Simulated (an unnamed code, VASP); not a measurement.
## Mg3H2: VASP beside the unnamed code

```
Mg H
1.0
     4.24121    0.00000    0.00000
     0.00000    4.24121    0.00000
     0.00000    0.00000    4.24121
Mg H
3 2
Direct
  0.00000 0.50000 0.50000
  0.50000 0.00000 0.50000
  0.50000 0.50000 0.00000
  0.00000 0.00000 0.00000
  0.50000 0.50000 0.50000
```

Alike in both runs: task relaxation of cell and atoms; functional PBE; k mesh 4 × 4 × 4; occupations gaussian, width 0.1 eV; no spin polarisation.

|  | VASP | unnamed code |
| --- | --- | --- |
| version | VASP 6.6.1 | unnamed code |
| potentials or method | VASP PAW PBE potentials, release 64 (Mg, H), cutoff 600 eV | scalar-relativistic, plane waves, PAW |
| valence electrons in the cell | 8 | 32 |

The unnamed code gave:

```
gap on the k mesh at the Fermi level, each at its own relaxed structure (eV) : none
relaxed volume (Å³/atom)                                                     : 16.69
relaxed cell length with the largest relative difference (Å)                 : 4.370
```

Question: What did VASP give for the same quantities?

Answer: gap on the k mesh at the Fermi level, each at its own relaxed structure (eV): none; relaxed volume (Å³/atom): 16.57; relaxed cell length with the largest relative difference (Å): 4.360.

A gap of «none» marks a metal or a gap that the smearing closes. VASP's potentials hold 8 valence electrons a cell and the unnamed code's 32, so a difference there can come from the potentials and not from the codes.

The k mesh is coarse, so the values compare programs but aren't converged. Noted on VASP's run: too few bands were computed for a metal, which may touch its energy and stress.

Run times:

- unnamed code: 2.6 s of wall time on 1 thread of an Arm Neoverse V2, started by `dft run input.yaml --threads 1 --pin off --max-ram 2048MiB --backend cpu --events-out ev --progress --plain --runs-dir out`.

Each time is that of a single run on a host shared with other jobs, which can slow it. The unnamed code's time covers its whole relaxation, of 3 steps. The unnamed code was a development build.

A second look at the settings:

The output of the VASP run above holds a warning:

```
Your highest band is occupied at some k-points! Unless you are
performing a calculation for an insulator or semiconductor, without
unoccupied bands, you have included TOO FEW BANDS!! Please increase
the parameter NBANDS in file INCAR to ensure that the highest band
is unoccupied at all k-points. It is always recommended to include
a few unoccupied bands to accelerate the convergence of
molecular-dynamics runs (even for insulators or semiconductors),
since the presence of unoccupied bands improves wavefunction
prediction and helps to suppress 'band-crossings'.
```

With 8 bands the highest one wasn't always empty. A run without an empty band can't tell whether further states should be occupied, and if they should, its results are off.

The run was repeated with this line in the INCAR, all else as before:

```
NBANDS = 14
```

The warning no longer appears.

|  | first run | second run |
| --- | --- | --- |
| relaxed volume per atom (Å³) | 16.57 | 16.56 |
| relaxed length of the first cell vector (Å) | 4.360 | 4.358 |

Here the values hardly move, which could only be known by checking.

Both runs used VASP 6.6.1, the later one in a build with local bug fixes.
